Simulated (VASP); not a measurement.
The system is TaAl5B.

```
Ta Al B
1.0
     3.10000    0.00000    0.00000
    -1.55000    2.68468    0.00000
     0.00000    0.00000   25.00000
Ta Al B
2 10 2
Direct
  0.00000 0.00000 0.43400
  0.00000 0.00000 0.56600
  0.66667 0.33333 0.27600
  0.00000 0.00000 0.19700
  0.33333 0.66667 0.11800
  0.66667 0.33333 0.03900
  0.33333 0.66667 0.96100
  0.66667 0.33333 0.64500
  0.33333 0.66667 0.35500
  0.00000 0.00000 0.80300
  0.66667 0.33333 0.88200
  0.33333 0.66667 0.72400
  0.33333 0.66667 0.50000
  0.66667 0.33333 0.50000
```

* Program: VASP 6.6.1
* Task: relaxation of cell and atoms
* Functional: PBE
* Potentials or basis: VASP PAW PBE potentials, release 64 (Ta_pv, Al, B)
* Cutoff: 600 eV
* k mesh: 6 × 6 × 1
* Occupations: gaussian, width 0.2 eV
* Spin: no spin polarisation

At the start: pressure 7.0 GPa; volume 14.86 Å³/atom.

Problem. How do energy, volume and symmetry change on relaxing?

Solution. Over 23 steps the energy falls by 140.3 meV/atom and the volume is 15.56 Å³/atom (+4.7 %); space group P-3m1 (No. 164, to 0.1 Å) before and after.

Step by step:
| step | energy change (eV) | largest force (eV/Å) | pressure (GPa) | volume (Å³) |
| --- | --- | --- | --- | --- |
| 1 | 0.0000 | 2.1540 | 6.98 | 208.06 |
| 2 | -1.1291 | 0.8968 | -4.93 | 227.65 |
| 3 | -1.1391 | 0.8024 | -4.05 | 225.68 |
| 4 | -1.5586 | 0.8078 | -0.08 | 216.97 |
| 5 | -1.6166 | 1.5332 | 3.16 | 211.56 |
| 6 | -1.7238 | 0.9736 | 3.24 | 211.09 |
| 7 | -1.7326 | 1.0906 | 3.16 | 211.20 |
| 8 | -1.8474 | 0.4085 | -0.14 | 216.33 |
| 9 | -1.8518 | 0.3854 | -0.89 | 217.60 |
| 10 | -1.8727 | 0.3380 | -0.45 | 216.70 |
| 11 | -1.8869 | 0.3048 | 0.35 | 215.16 |
| 12 | -1.9021 | 0.2417 | 0.31 | 215.38 |
| 13 | -1.9284 | 0.1720 | 0.25 | 216.04 |
| 14 | -1.9310 | 0.1765 | 0.25 | 216.32 |
| 15 | -1.9416 | 0.1501 | -0.31 | 217.58 |
| 16 | -1.9445 | 0.1577 | -0.79 | 218.69 |
| 17 | -1.9505 | 0.1495 | -0.46 | 218.24 |
| 18 | -1.9546 | 0.1370 | 0.06 | 217.53 |
| 19 | -1.9546 | 0.1406 | 0.11 | 217.46 |
| 20 | -1.9574 | 0.1090 | 0.09 | 217.50 |
| 21 | -1.9618 | 0.1265 | 0.04 | 217.64 |
| 22 | -1.9620 | 0.1509 | 0.02 | 217.68 |
| 23 | -1.9638 | 0.0355 | -0.10 | 217.81 |

Final structure:
```yaml
crystal:
  lattice:
    - [2.96153, 0.00000, 0.00000]
    - [-1.48077, 2.56476, 0.00000]
    - [0.00000, 0.00000, 28.67569]
  atoms:
    - { symbol: Ta, position: [0.00000, 0.00000, 0.43959] }
    - { symbol: Ta, position: [0.00000, 0.00000, 0.56041] }
    - { symbol: Al, position: [0.66667, 0.33333, 0.28079] }
    - { symbol: Al, position: [0.00000, 0.00000, 0.20139] }
    - { symbol: Al, position: [0.33333, 0.66667, 0.12084] }
    - { symbol: Al, position: [0.66667, 0.33333, 0.04036] }
    - { symbol: Al, position: [0.33333, 0.66667, 0.95964] }
    - { symbol: Al, position: [0.66667, 0.33333, 0.63864] }
    - { symbol: Al, position: [0.33333, 0.66667, 0.36136] }
    - { symbol: Al, position: [0.00000, 0.00000, 0.79861] }
    - { symbol: Al, position: [0.66667, 0.33333, 0.87916] }
    - { symbol: Al, position: [0.33333, 0.66667, 0.71921] }
    - { symbol: B, position: [0.33333, 0.66667, 0.50014] }
    - { symbol: B, position: [0.66667, 0.33333, 0.49986] }
```

Caveat: the k points lie up to 0.41 Å⁻¹ apart in the final cell; the highest band isn't always empty, so the run may have too few bands; the relaxation stopped at a loose force limit of 0.08 eV/Å, so its end isn't a converged minimum.

The PBE cell relaxation behind this (14 atoms in its input) took 31 min (wall time) on one MPI rank of Intel Xeon Platinum 8488C (Sapphire Rapids). The command was `mpirun -np 1 vasp_std > vasp.out`. The host was shared with other jobs, which can slow a run.

A second look at the settings:

The output of the VASP run above holds a warning:

```
Your highest band is occupied at some k-points! Unless you are
performing a calculation for an insulator or semiconductor, without
unoccupied bands, you have included TOO FEW BANDS!! Please increase
the parameter NBANDS in file INCAR to ensure that the highest band
is unoccupied at all k-points. It is always recommended to include
a few unoccupied bands to accelerate the convergence of
molecular-dynamics runs (even for insulators or semiconductors),
since the presence of unoccupied bands improves wavefunction
prediction and helps to suppress 'band-crossings'.
```

With 37 bands the highest one wasn't always empty. A run without an empty band can't tell whether further states should be occupied, and if they should, its results are off.

The run was repeated with this line in the INCAR, all else as before:

```
NBANDS = 52
```

The warning no longer appears.

|  | first run | second run |
| --- | --- | --- |
| relaxed volume per atom (Å³) | 15.56 | 15.53 |
| relaxed length of the first cell vector (Å) | 2.962 | 2.961 |
| relaxed length of the third cell vector (Å) | 28.676 | 28.626 |

Here the values hardly move, which could only be known by checking.

Both runs used VASP 6.6.1, the later one in a build with local bug fixes. The second took 31 min on one core of an Intel Xeon Platinum 8259CL, on a shared host.
